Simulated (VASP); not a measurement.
SrMg3O4: single point with PBEsol

The system is SrMg3O4.

```
Sr Mg O
1.0
     3.30150    0.00000    0.00000
     0.00000    3.30150    0.00000
     0.00000    0.00000    8.97961
Sr Mg O
1 3 4
Cartesian
  0.0000 0.0000 0.0000
  1.6507 1.6507 6.5340
  0.0000 0.0000 4.4898
  1.6507 1.6507 2.4456
  0.0000 0.0000 2.4692
  1.6507 1.6507 0.0000
  0.0000 0.0000 6.5104
  1.6507 1.6507 4.4898
```

* Program: VASP 6.6.1
* Task: single point
* Functional: PBEsol
* Potentials or basis: VASP PAW PBE potentials, release 64 (Sr_sv, Mg_sv, O)
* Cutoff: 600 eV
* k mesh: 6 × 6 × 2
* Occupations: gaussian, width 0.1 eV
* Spin: no spin polarisation
* Dipole correction: no
* Further INCAR settings: ALGO = Normal; EDIFF = 1e-06; NBANDS = 42

```json
{
 "Pressure": "-4.1 GPa",
 "Largest force": "0.080 eV/Å",
 "Band gap on the k mesh": "2.08 eV (least direct gap 2.27 eV)"
}
```

Forces in eV/Å, atoms in the order of the input:
```
Sr   0.000  0.000  0.000
Mg   0.000  0.000 -0.080
Mg   0.000  0.000  0.000
Mg   0.000  0.000  0.080
O    0.000  0.000  0.030
O    0.000  0.000  0.000
O    0.000  0.000 -0.030
O    0.000  0.000  0.000
```

Stress tensor (GPa, compression positive):
```
-3.95  0.00  0.00
 0.00 -3.95  0.00
 0.00  0.00 -4.43
```

Levels at points of the mesh, in eV from the valence-band top:
```
           k point  band 29  band 30  band 31  band 32  band 33  band 34  band 35  band 36
(0.00, 0.00, 0.00)    -0.95    -0.95    -0.19    -0.19     2.08     4.00     4.75     5.72
(0.50, 0.00, 0.00)    -1.49    -1.44    -1.42    -1.36     5.77     6.11     6.23     6.57
(0.50, 0.50, 0.00)    -1.91    -1.45     0.00     0.00     4.82     4.82     5.98     8.03
(0.00, 0.00, 0.50)    -0.98    -0.98    -0.20    -0.20     3.18     3.29     4.01     6.61
(0.50, 0.00, 0.50)    -1.50    -1.44    -1.42    -1.18     5.74     6.06     6.25     6.45
(0.50, 0.50, 0.50)    -1.99    -1.80    -0.01    -0.01     4.94     4.94     6.47     7.20
```

It took 62 s on 1 thread of AMD EPYC 9R45 96-Core Processor (Zen 5), with other jobs on the host, peak memory 0.24 GiB.

Caveat: the cutoff is under 1.25 times the usual one of these potentials, so pressure, stress and relaxed cells hold a basis-set (Pulay) error; the cell stands under tension; the PAW data sets were made with another functional, which shifts forces and pressure a little. A k mesh can miss the band edges.

Checking the settings:

A setting needs another look in the VASP run above. ENCUT = 600 eV leaves little margin over the default cutoff (ENMAX) of the Mg_sv potential. An incomplete basis shows most in the stress, where it acts as a false pressure (Pulay stress), and so also in a relaxed cell. The usual choice for stresses is about 1.3 times the largest ENMAX.

The run was repeated with this line in the INCAR, and nothing else changed:

```
ENCUT = 650
```

|  | first run | second run |
| --- | --- | --- |
| pressure (GPa) | -4.11 | -4.32 |
| gap on the k mesh (eV) | 2.08 | 2.08 |
| largest force on an atom (eV/Å) | 0.080 | 0.079 |

With the change the pressure falls by 0.21 GPa. As far as this setting goes, the second run's values are the better ones. The other settings and the input cell are as before, and weren't tested.

Both runs used VASP 6.6.1, the later one in a build with local bug fixes that don't change this comparison. The second took 115 s on one core of an Intel Xeon Platinum 8375C, on a shared host.

Command line:

```sh
cat potpaw_PBE.64/Sr_sv/POTCAR potpaw_PBE.64/Mg_sv/POTCAR potpaw_PBE.64/O/POTCAR > POTCAR
mpirun -np 1 vasp_std > vasp.out
```
